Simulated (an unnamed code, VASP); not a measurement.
# SnSe2: VASP beside the unnamed code

Aim: how closely do two programs agree when they are given the same cell, functional and k mesh? The cell is taken from a series of runs on this material, whose earlier steps may have relaxed, scaled, displaced or heated it; both programs get it as it stands.

Program: the unnamed code. Level of theory: plane waves, with VASP 6.6.1 beside it; PBE. Results are calculated unless marked as measured.

### Step 1. Starting point

The cell holds 3 atoms: 1 Sn and 2 Se. Cell: a = 3.868 Å, b = 3.839 Å, c = 29.927 Å, α = 90.0°, β = 90.0°, γ = 120.2°. Vacuum lies along c.

Structure file:

```
Sn Se
1.0
     3.86833    0.00000    0.00000
    -1.93416    3.31657    0.00000
     0.00000    0.00000   29.92720
Sn Se
1 2
Cartesian
  0.0000 0.0000 10.0000
  0.0000 2.2126 11.6012
  1.9342 1.1039 8.3988
```

### Step 2. VASP: zone-centre phonons, PBE, pair 1

Second derivatives magnify differences that forces hide, and they need a tight electronic threshold.

Lines of VASP's logs that name or quote its potential files are left out.

The input, INCAR:

```
SYSTEM = SnSe2
PREC = Accurate
ENCUT = 500
EDIFF = 1E-08
NELM = 120
ISMEAR = 0
SIGMA = 0.01
LREAL = .FALSE.
ALGO = Normal
GGA = PE
NBANDS = 19
LORBIT = 11
LWAVE = .FALSE.
LCHARG = .FALSE.
ISIF = 2
LDIPOL = .TRUE.
IDIPOL = 3
DIPOL = 0.5 0.5 0.334
LVHAR = .TRUE.
IBRION = 8
LASPH = .TRUE.
GGA_COMPAT = .FALSE.
EFERMI = MIDGAP
NELMDL = -8
KPAR = 2
```

The input, POSCAR:

```
SnSe2
1.0
    3.8683279779      0.0000000000      0.0000000000
   -1.9341639889      3.3165695961      0.0000000000
    0.0000000000      0.0000000000     29.9272000000
Sn Se
1 2
Direct
    0.0000000000      0.0000000000      0.3341441899
    0.3335750736      0.6671501471      0.3876458063
    0.6664249264      0.3328498529      0.2806425735
```

The input, KPOINTS:

```
Automatic mesh
0
Gamma
9 9 1
0 0 0
```

Potentials, in the order of the species: Sn_d and Se (PBE family, release 64).

On the command line:

```bash
> mpirun -np 2 vasp_std
```

Numbers of over 12 decimals in the logs are rounded to 6 here.

What it wrote:

```text
[banner, memory and clock lines left out]
running    2 mpi-ranks, on    1 nodes
 distrk:  each k-point on    1 cores,    2 groups
 distr:  one band on    1 cores,    1 groups

 POSCAR found type information on POSCAR SnSe
 POSCAR found :  2 types and       3 ions
 LDA part: xc-table for (Slater+PW92), standard interpolation
 POSCAR, INCAR and KPOINTS ok, starting setup
 FFT: planning ... GRIDC
 FFT: planning ... GRID_SOFT
 FFT: planning ... GRID
 WAVECAR not read
 entering main loop
       N       E                     dE             d eps       ncg     rms          rms(c)
DAV:   1     0.173707844906E+03    0.17371E+03   -0.10201E+04  1134   0.983E+02
DAV:   2     0.856255923847E+01   -0.16515E+03   -0.16094E+03  1292   0.215E+02
DAV:   3    -0.115208016826E+02   -0.20083E+02   -0.19907E+02  1172   0.863E+01
DAV:   4    -0.121259242959E+02   -0.60512E+00   -0.60424E+00  1306   0.183E+01
DAV:   5    -0.121380418143E+02   -0.12118E-01   -0.12117E-01  1373   0.268E+00
DAV:   6    -0.121382871431E+02   -0.24533E-03   -0.24533E-03  1314   0.322E-01
DAV:   7    -0.121383027314E+02   -0.15588E-04   -0.15588E-04  1446   0.641E-02
DAV:   8    -0.121383028337E+02   -0.10225E-06   -0.10200E-06  1335   0.560E-03    0.472E+00
DAV:   9    -0.118791110463E+02    0.25919E+00   -0.59302E-01  1449   0.780E+00    0.306E+00
DAV:  10    -0.118639186738E+02    0.15192E-01   -0.22537E-01  1097   0.311E+00    0.511E-01
DAV:  11    -0.118600854262E+02    0.38332E-02   -0.25327E-02  1203   0.158E+00    0.284E-01
DAV:  12    -0.118603740643E+02   -0.28864E-03   -0.24255E-03  1117   0.320E-01    0.606E-02
DAV:  13    -0.118603748006E+02   -0.73628E-06   -0.14719E-04  1385   0.114E-01    0.315E-02
DAV:  14    -0.118603945366E+02   -0.19736E-04   -0.93073E-05  1170   0.491E-02    0.101E-02
[...]
DAV:  21    -0.118605966230E+02   -0.30084E-05   -0.47522E-08  1034   0.157E-03    0.169E-04
DAV:  22    -0.118605983947E+02   -0.17717E-05   -0.42863E-08  1041   0.612E-04    0.276E-04
DAV:  23    -0.118605995581E+02   -0.11634E-05   -0.15013E-08   970   0.352E-04    0.222E-04
DAV:  24    -0.118606000376E+02   -0.47952E-06   -0.30924E-09  1099   0.248E-04    0.607E-05
DAV:  25    -0.118606002845E+02   -0.24692E-06   -0.10777E-09   961   0.148E-04    0.874E-05
DAV:  26    -0.118606003396E+02   -0.55039E-07    0.15035E-09  1064   0.790E-05    0.216E-05
DAV:  27    -0.118606003507E+02   -0.11089E-07    0.17537E-09   933   0.629E-05    0.801E-06
DAV:  28    -0.118606003558E+02   -0.51505E-08    0.17749E-09   860   0.320E-05
   1 F= -.11860600E+02 E0= -.11860600E+02  d E =0.000000E+00
 Linear response reoptimize wavefunctions to high precision
DAV:   1    -0.118606003579E+02   -0.21200E-08    0.18010E-09   957   0.166E-05
DAV:   2    -0.118606003579E+02    0.21828E-10    0.18015E-09   679   0.830E-06
DAV:   3    -0.118606003579E+02   -0.27285E-10    0.17983E-09   679   0.517E-06
 Linear response DOF=           6
 Linear response progress:
  Degree of freedom:   1/  6
       N       E                     dE             d eps       ncg     rms          rms(c)
RMM:   1    -0.208747512139E+00   -0.20875E+00    0.74907E-01  1143   0.130E+01
RMM:   2    -0.213938964726E+00   -0.51915E-02   -0.14155E-02  1701   0.890E-01    0.727E-02
RMM:   3    -0.213814647425E+00    0.12432E-03   -0.12464E-03  1827   0.240E-01    0.385E-02
RMM:   4    -0.213567766530E+00    0.24688E-03   -0.12268E-04  1878   0.799E-02    0.198E-02
RMM:   5    -0.213433850680E+00    0.13392E-03   -0.23040E-05  1818   0.344E-02    0.511E-03
RMM:   6    -0.213429041413E+00    0.48093E-05   -0.29152E-06  2025   0.129E-02    0.227E-03
RMM:   7    -0.213437896078E+00   -0.88547E-05   -0.45375E-07  1964   0.493E-03    0.501E-04
RMM:   8    -0.213437428401E+00    0.46768E-06   -0.38613E-08  2037   0.194E-03    0.264E-04
RMM:   9    -0.213438970483E+00   -0.15421E-05   -0.42971E-08  1963   0.846E-04    0.215E-05
RMM:  10    -0.213439141328E+00   -0.17084E-06    0.26015E-09  2157   0.377E-04    0.177E-05
RMM:  11    -0.213439210773E+00   -0.69445E-07    0.56331E-08  2107   0.171E-04    0.114E-05
RMM:  12    -0.213439240739E+00   -0.29966E-07    0.62408E-08  2084   0.878E-05    0.415E-06
RMM:  13    -0.213439228789E+00    0.11950E-07    0.40565E-08  2033   0.479E-05    0.378E-06
RMM:  14    -0.213439215220E+00    0.13568E-07    0.25760E-08  2075   0.273E-05    0.113E-06
RMM:  15    -0.213439214552E+00    0.66892E-09    0.23551E-08  1651   0.167E-05    0.153E-06
 first order change of Fermi-energy   0.11347E-03
 force on displaced ion       1 direction 1 :  -4.792   0.000   0.000
 Linear response progress:
  Degree of freedom:   2/  6
       N       E                     dE             d eps       ncg     rms          rms(c)
RMM:   1    -0.208567112607E+00   -0.20857E+00    0.75689E-01  1145   0.131E+01
RMM:   2    -0.213793751644E+00   -0.52266E-02   -0.14257E-02  1703   0.892E-01    0.729E-02
RMM:   3    -0.213672163452E+00    0.12159E-03   -0.12517E-03  1861   0.239E-01    0.385E-02
RMM:   4    -0.213424877302E+00    0.24729E-03   -0.12074E-04  1894   0.787E-02    0.199E-02
RMM:   5    -0.213289552171E+00    0.13533E-03   -0.23096E-05  1845   0.342E-02    0.506E-03
RMM:   6    -0.213285532181E+00    0.40200E-05   -0.30060E-06  2070   0.130E-02    0.249E-03
RMM:   7    -0.213293683089E+00   -0.81509E-05   -0.10556E-06  1985   0.495E-03    0.269E-04
[...]
RMM:   9    -0.228816372863E+00   -0.46420E-04   -0.10740E-05  1857   0.867E-03    0.177E-03
RMM:  10    -0.228832780674E+00   -0.16408E-04   -0.88734E-06  1924   0.517E-03    0.675E-04
RMM:  11    -0.228842431294E+00   -0.96506E-05   -0.10709E-05  1979   0.315E-03    0.493E-04
RMM:  12    -0.228844753738E+00   -0.23224E-05   -0.71808E-06  1965   0.225E-03    0.312E-04
RMM:  13    -0.228844383348E+00    0.37039E-06   -0.38460E-06  2038   0.841E-04    0.128E-04
RMM:  14    -0.228840824355E+00    0.35590E-05   -0.14293E-06  1927   0.819E-04    0.102E-04
RMM:  15    -0.228840142296E+00    0.68206E-06   -0.53267E-07  2039   0.254E-04    0.602E-05
RMM:  16    -0.228838285378E+00    0.18569E-05   -0.18911E-07  1930   0.251E-04    0.333E-05
RMM:  17    -0.228838148521E+00    0.13686E-06   -0.62407E-07  2105   0.720E-05    0.191E-05
RMM:  18    -0.228837428820E+00    0.71970E-06   -0.29607E-07  1874   0.884E-05    0.846E-06
RMM:  19    -0.228837402563E+00    0.26257E-07   -0.31997E-07  1962   0.315E-05    0.366E-06
RMM:  20    -0.228837345849E+00    0.56713E-07   -0.89032E-08  1888   0.238E-05    0.812E-07
RMM:  21    -0.228837348881E+00   -0.30313E-08   -0.11784E-07  1991   0.119E-05    0.143E-06
RMM:  22    -0.228837381867E+00   -0.32987E-07   -0.67017E-08  1829   0.769E-06    0.689E-07
RMM:  23    -0.228837389180E+00   -0.73129E-08    0.51393E-09  1831   0.548E-06    0.949E-07
 first order change of Fermi-energy   0.24678E+00
 force on displaced ion       1 direction 3 :  -0.000  -0.204 -10.015
 Linear response progress:
  Degree of freedom:   4/  6
       N       E                     dE             d eps       ncg     rms          rms(c)
RMM:   1    -0.790576327227E-01   -0.79058E-01    0.66338E-02  3600   0.140E+00
RMM:   2    -0.787385482046E-01    0.31908E-03   -0.24384E-03  2649   0.266E-01    0.855E-02
RMM:   3    -0.789523032429E-01   -0.21376E-03   -0.18227E-04  2938   0.796E-02    0.455E-02
RMM:   4    -0.792629259051E-01   -0.31062E-03   -0.61993E-05  3017   0.475E-02    0.734E-03
RMM:   5    -0.792850942875E-01   -0.22168E-04   -0.54074E-06  3202   0.148E-02    0.356E-03
RMM:   6    -0.792777569061E-01    0.73374E-05   -0.50804E-07  3180   0.400E-03    0.124E-03
RMM:   7    -0.792830408576E-01   -0.52840E-05   -0.83096E-08  3223   0.156E-03    0.419E-04
RMM:   8    -0.792842324661E-01   -0.11916E-05    0.16776E-07  3255   0.524E-04    0.721E-05
RMM:   9    -0.792841195463E-01    0.11292E-06    0.24535E-07  3386   0.187E-04    0.214E-05
RMM:  10    -0.792840414812E-01    0.78065E-07   -0.19431E-08  3435   0.627E-05    0.724E-06
RMM:  11    -0.792840705146E-01   -0.29033E-07   -0.95549E-09  3288   0.256E-05    0.341E-06
RMM:  12    -0.792840846465E-01   -0.14132E-07   -0.80065E-10  3423   0.107E-05    0.119E-06
RMM:  13    -0.792840830122E-01    0.16343E-08   -0.84618E-09  2752   0.548E-06    0.624E-07
 first order change of Fermi-energy  -0.19064E-03
 force on displaced ion       2 direction 1 :  -2.771  -0.003   0.001
 Linear response progress:
  Degree of freedom:   5/  6
       N       E                     dE             d eps       ncg     rms          rms(c)
RMM:   1    -0.790335053837E-01   -0.79034E-01    0.64233E-02  2185   0.140E+00
RMM:   2    -0.785514233297E-01    0.48208E-03   -0.24445E-03  1620   0.269E-01    0.853E-02
RMM:   3    -0.787659197873E-01   -0.21450E-03   -0.17951E-04  1785   0.799E-02    0.455E-02
RMM:   4    -0.790782864445E-01   -0.31237E-03   -0.59109E-05  1836   0.466E-02    0.727E-03
RMM:   5    -0.791008400568E-01   -0.22554E-04   -0.54216E-06  1952   0.148E-02    0.364E-03
RMM:   6    -0.790935132524E-01    0.73268E-05   -0.50218E-07  1941   0.423E-03    0.120E-03
RMM:   7    -0.790990462275E-01   -0.55330E-05   -0.59772E-08  1956   0.154E-03    0.440E-04
RMM:   8    -0.791002516100E-01   -0.12054E-05   -0.24900E-08  1925   0.519E-04    0.745E-05
RMM:   9    -0.791002534204E-01   -0.18104E-08   -0.34645E-08  2072   0.189E-04    0.293E-05
 first order change of Fermi-energy  -0.58103E-01
 force on displaced ion       2 direction 2 :  -0.000  -2.863  -0.066
 Linear response progress:
  Degree of freedom:   6/  6
       N       E                     dE             d eps       ncg     rms          rms(c)
RMM:   1    -0.132096672219E+00   -0.13210E+00   -0.24130E-02  2272   0.170E+00
RMM:   2    -0.108291450973E+00    0.23805E-01   -0.10343E-02  1899   0.522E-01    0.151E-01
RMM:   3    -0.106429549187E+00    0.18619E-02   -0.29856E-03  1738   0.224E-01    0.867E-02
[... 3 lines left out ...]
RMM:   7    -0.106435221389E+00   -0.92102E-04   -0.33339E-06  1938   0.814E-03    0.203E-03
RMM:   8    -0.106474391818E+00   -0.39170E-04   -0.12508E-06  1757   0.392E-03    0.101E-03
RMM:   9    -0.106516003917E+00   -0.41612E-04   -0.17549E-06  1855   0.338E-03    0.575E-04
RMM:  10    -0.106537432617E+00   -0.21429E-04   -0.13663E-06  1779   0.254E-03    0.319E-04
RMM:  11    -0.106539701072E+00   -0.22685E-05   -0.79295E-07  2062   0.843E-04    0.193E-04
RMM:  12    -0.106542014734E+00   -0.23137E-05    0.56174E-08  1856   0.112E-03    0.989E-05
RMM:  13    -0.106540769071E+00    0.12457E-05   -0.82602E-07  1993   0.383E-04    0.625E-05
RMM:  14    -0.106539029307E+00    0.17398E-05   -0.53188E-07  1876   0.401E-04    0.290E-05
RMM:  15    -0.106538474155E+00    0.55515E-06    0.38322E-08  1968   0.124E-04    0.202E-05
RMM:  16    -0.106537653380E+00    0.82078E-06   -0.32680E-08  1907   0.950E-05    0.854E-06
RMM:  17    -0.106537621564E+00    0.31816E-07    0.35908E-08  1995   0.241E-05    0.512E-06
RMM:  18    -0.106537424728E+00    0.19684E-06    0.61694E-09  1871   0.423E-05    0.234E-06
RMM:  19    -0.106537469031E+00   -0.44303E-07   -0.39734E-08  1911   0.113E-05    0.160E-06
RMM:  20    -0.106537580544E+00   -0.11151E-06   -0.15559E-08  1747   0.140E-05    0.104E-06
RMM:  21    -0.106537646017E+00   -0.65473E-07   -0.19767E-08  1780   0.721E-06    0.924E-07
RMM:  22    -0.106537710065E+00   -0.64049E-07   -0.88882E-09  1760   0.608E-06    0.469E-07
RMM:  23    -0.106537758956E+00   -0.48891E-07   -0.98822E-09  1671   0.588E-06    0.313E-07
RMM:  24    -0.106537763948E+00   -0.49915E-08   -0.12441E-08  1258   0.411E-06    0.803E-08
 first order change of Fermi-energy   0.42596E+00
 force on displaced ion       2 direction 3 :  -0.000  -0.070  -9.806
 Linear response finished
```

OUTCAR, selected parts (step 2):

```text
ion  position               nearest neighbor table
   1  0.000  0.000  0.334-   2 2.73   3 2.73   3 2.74   2 2.74   2 2.74   3 2.74
   2  0.334  0.667  0.388-   1 2.73   1 2.74   1 2.74
   3  0.666  0.333  0.281-   1 2.73   1 2.74   1 2.74

  LATTYP: Found a base centered orthorhombic cell.
 ALAT       =     3.8683279779
 B/A-ratio  =     1.7147302995
 C/A-ratio  =     7.7364691337

 Subroutine GETGRP returns: Found  4 space group operations
 (whereof  2 operations were pure point group operations)

The static configuration has the point symmetry C_1h.
 The point group associated with its full space group is C_2h.

 Found     25 irreducible k-points:

   k-points           NKPTS =     25   k-points in BZ     NKDIM =     25   number of bands    NBANDS=     19

   dimension x,y,z NGX =    28 NGY =   28 NGZ =  224
   dimension x,y,z NGXF=    56 NGYF=   56 NGZF=  448

   ENCUT  =  500.0 eV  36.75 Ry    6.06 a.u.   7.05  7.00 54.56*2*pi/ulx,y,z

   NELECT =      26.0000    total number of electrons

 k-points in reciprocal lattice and weights: Automatic mesh
   0.00000000  0.00000000  0.00000000       0.012
   0.11111111 -0.00000000  0.00000000       0.049
   0.22222222 -0.00000000  0.00000000       0.049
   0.33333333  0.00000000  0.00000000       0.049
   0.44444444 -0.00000000  0.00000000       0.049
   0.00000000  0.11111111  0.00000000       0.025
   0.11111111  0.11111111  0.00000000       0.049
   0.22222222  0.11111111  0.00000000       0.049
   0.33333333  0.11111111  0.00000000       0.049
[...]
0.00000000  0.44444444  0.00000000       0.025
   0.11111111  0.44444444  0.00000000       0.025

 dipolmoment           0.000000      0.000000      0.000001 electrons x Angstroem

 average (electrostatic) potential at core
       1-110.7302       2 -61.3726       3 -61.3726

  Total        0.1495404      0.5169957      0.0330735      0.0000000      0.0022882      0.0000000
  in kB        0.6240085      2.1573421      0.1380107      0.0000000      0.0095484      0.0000000
  external PRESSURE =       0.9731204 kB  Pullay stress =       0.0000000 kB

  energy-cutoff  :      500.00
  volume of cell :      383.95
      direct lattice vectors                 reciprocal lattice vectors
     3.868327978  0.000000000  0.000000000     0.258509621  0.150758181  0.000000000
    -1.934163989  3.316569596  0.000000000     0.000000000  0.301516362  0.000000000
     0.000000000  0.000000000 29.927200000     0.000000000  0.000000000  0.033414419

 POSITION                                       TOTAL-FORCE (eV/Angst)
 -----------------------------------------------------------------------------------
      0.00000      0.00000     10.00000        -0.000000     -0.000000      0.000000
      0.00000      2.21265     11.60115         0.000000      0.000723      0.014059
      1.93416      1.10392      8.39885        -0.000000     -0.000723     -0.014059
 -----------------------------------------------------------------------------------
    total drift:                               -0.000000     -0.000000      0.000089

 Eigenvectors and eigenvalues of the dynamical matrix
 ----------------------------------------------------

   1 f  =    7.366688 THz    46.286265 2PiTHz  245.726258 cm-1    30.466159 meV
             X         Y         Z           dx          dy          dz
      0.000000  0.000000 10.000000    -0.000000   -0.014650   -0.631178
      0.000000  2.212650 11.601154     0.000000    0.008884    0.548289
      1.934164  1.103920  8.398846     0.000000    0.008884    0.548289

   2 f  =    5.360403 THz    33.680404 2PiTHz  178.803790 cm-1    22.168835 meV
             X         Y         Z           dx          dy          dz
      0.000000  0.000000 10.000000     0.000000    0.000000   -0.000000
      0.000000  2.212650 11.601154     0.000000    0.004596    0.707092
      1.934164  1.103920  8.398846    -0.000000   -0.004596   -0.707092

   3 f  =    4.246763 THz    26.683201 2PiTHz  141.656777 cm-1    17.563194 meV
             X         Y         Z           dx          dy          dz
      0.000000  0.000000 10.000000    -0.000000   -0.756585    0.007037
      0.000000  2.212650 11.601154     0.000000    0.462149   -0.013546
      1.934164  1.103920  8.398846     0.000000    0.462149   -0.013546

   4 f  =    4.146433 THz    26.052808 2PiTHz  138.310122 cm-1    17.148262 meV
             X         Y         Z           dx          dy          dz
      0.000000  0.000000 10.000000     0.757501   -0.000000    0.000000
      0.000000  2.212650 11.601154    -0.461624    0.000000   -0.000000
      1.934164  1.103920  8.398846    -0.461624    0.000000   -0.000000

   5 f  =    3.164276 THz    19.881732 2PiTHz  105.548885 cm-1    13.086388 meV
             X         Y         Z           dx          dy          dz
      0.000000  0.000000 10.000000     0.000000   -0.000000    0.000000
      0.000000  2.212650 11.601154    -0.000000   -0.707092    0.004596
      1.934164  1.103920  8.398846     0.000000    0.707092   -0.004596

   6 f  =    3.134981 THz    19.697668 2PiTHz  104.571715 cm-1    12.965234 meV
             X         Y         Z           dx          dy          dz
      0.000000  0.000000 10.000000     0.000000    0.000000    0.000000
      0.000000  2.212650 11.601154     0.707107   -0.000000    0.000000
      1.934164  1.103920  8.398846    -0.707107    0.000000   -0.000000

   7 f/i=    0.007693 THz     0.048338 2PiTHz    0.256617 cm-1     0.031816 meV
             X         Y         Z           dx          dy          dz
      0.000000  0.000000 10.000000    -0.000000    0.653710    0.000255
      0.000000  2.212650 11.601154    -0.000000    0.535099    0.000210
      1.934164  1.103920  8.398846    -0.000000    0.535099    0.000210

   8 f/i=    0.012305 THz     0.077315 2PiTHz    0.410455 cm-1     0.050890 meV
             X         Y         Z           dx          dy          dz
      0.000000  0.000000 10.000000     0.652834    0.000000    0.000000
      0.000000  2.212650 11.601154     0.535634    0.000000    0.000000
      1.934164  1.103920  8.398846     0.535634    0.000000    0.000000

   9 f/i=    1.289991 THz     8.105250 2PiTHz   43.029454 cm-1     5.334970 meV
             X         Y         Z           dx          dy          dz
      0.000000  0.000000 10.000000     0.000000    0.005272   -0.775606
      0.000000  2.212650 11.601154    -0.000000   -0.002861   -0.446314
      1.934164  1.103920  8.398846    -0.000000   -0.002861   -0.446314

 ELASTIC MODULI CONTR FROM IONIC RELAXATION (kBar)
 Direction    XX          YY          ZZ          XY          YZ          ZX
 --------------------------------------------------------------------------------
 XX         -60.6449    -59.1154   -126.1359     -0.0000      4.7722      0.0000
 YY         -59.1154    -61.1573   -125.8784     -0.0000     -8.1542     -0.0000
 ZZ        -126.1359   -125.8784   -264.7710     -0.0000     -0.6725     -0.0000
 XY          -0.0000     -0.0000     -0.0000     -0.0005     -0.0000      0.1907
 YZ           4.7722     -8.1542     -0.6725     -0.0000    -46.7949     -0.0000
 ZX           0.0000     -0.0000     -0.0000      0.1907     -0.0000    -77.2849
 --------------------------------------------------------------------------------

 vacuum level on the upper side and lower side of the slab         2.026         2.026
```

The gap is read on the k-mesh alone, so it is an upper bound where the band edges lie off the mesh. Energies printed during the response cycles are not total energies of the cell.

### Going back: the dipole correction in a response run

The input of VASP's phonon run in step 2 combines linear response (IBRION = 8) with the dipole correction (LDIPOL). VASP doesn't warn of that, but in this version the combination can spoil the modes that move atoms along the normal. The modes show it: a free slab can be moved in any direction at no cost, so three of them must be zero, yet only two lie within 10 cm⁻¹ of zero.

The rerun leaves the dipole correction out. Changes to INCAR:

```diff
-LDIPOL = .TRUE.
-IDIPOL = 3
-DIPOL = 0.5 0.5 0.334
-LVHAR = .TRUE.
-KPAR = 2
+KPAR = 4
```

KPAR shares the k points among the ranks. The runs side by side:

| run | LDIPOL |
| --- | --- |
| first run | on |
| rerun | off |
| finite displacements | on |

The modes in cm⁻¹, with imaginary ones negative and each column sorted, so that a row need not be the same vibration throughout:

| no. | first run | rerun | finite displacements |
| --- | --- | --- | --- |
| 1 | -43.0 | -0.4 | -0.3 |
| 2 | -0.4 | -0.3 | -0.3 |
| 3 | -0.3 | -0.1 | -0.1 |
| 4 | 104.6 | 104.6 | 104.5 |
| 5 | 105.5 | 105.5 | 105.4 |
| 6 | 138.3 | 138.3 | 138.2 |
| 7 | 141.7 | 141.7 | 141.8 |
| 8 | 178.8 | 178.7 | 178.6 |
| 9 | 245.7 | 251.0 | 251.3 |

Finite displacements (IBRION = 6) are an independent check, and do work with the dipole correction. Row by row, the rerun and that check differ by at most 0.4 cm⁻¹. Differences are taken before rounding. The first run was on 2 MPI ranks of Intel Xeon 6975P-C (Granite Rapids), shared host. The new runs used another build of VASP 6.6.1, on 4 MPI ranks of AMD EPYC (Zen 4) in a virtual machine, shared host.

Row by row, the first run and the rerun differ most at no. 1 (-43.0 against -0.4 cm⁻¹) and no. 9 (245.7 against 251.0 cm⁻¹). The new values replace the first ones. The other numbers above are still those of the first settings.

[end of part 1 of 2]

[Lines on the potential files, build, host, timing and source positions are cut from VASP's logs without a mark.]

[Logs are printed without paths, hosts, clocks, repeated set-up lines and the standing remarks that a program may print on its own settings, such as how far it seeks lower states.]

[Hosts, paths, dates, database ids (printed as entryN), source tags and the programs' standing remarks are cut or masked in the printed files.]

[VASP runs that did not converge can be left out without a line of their own.]
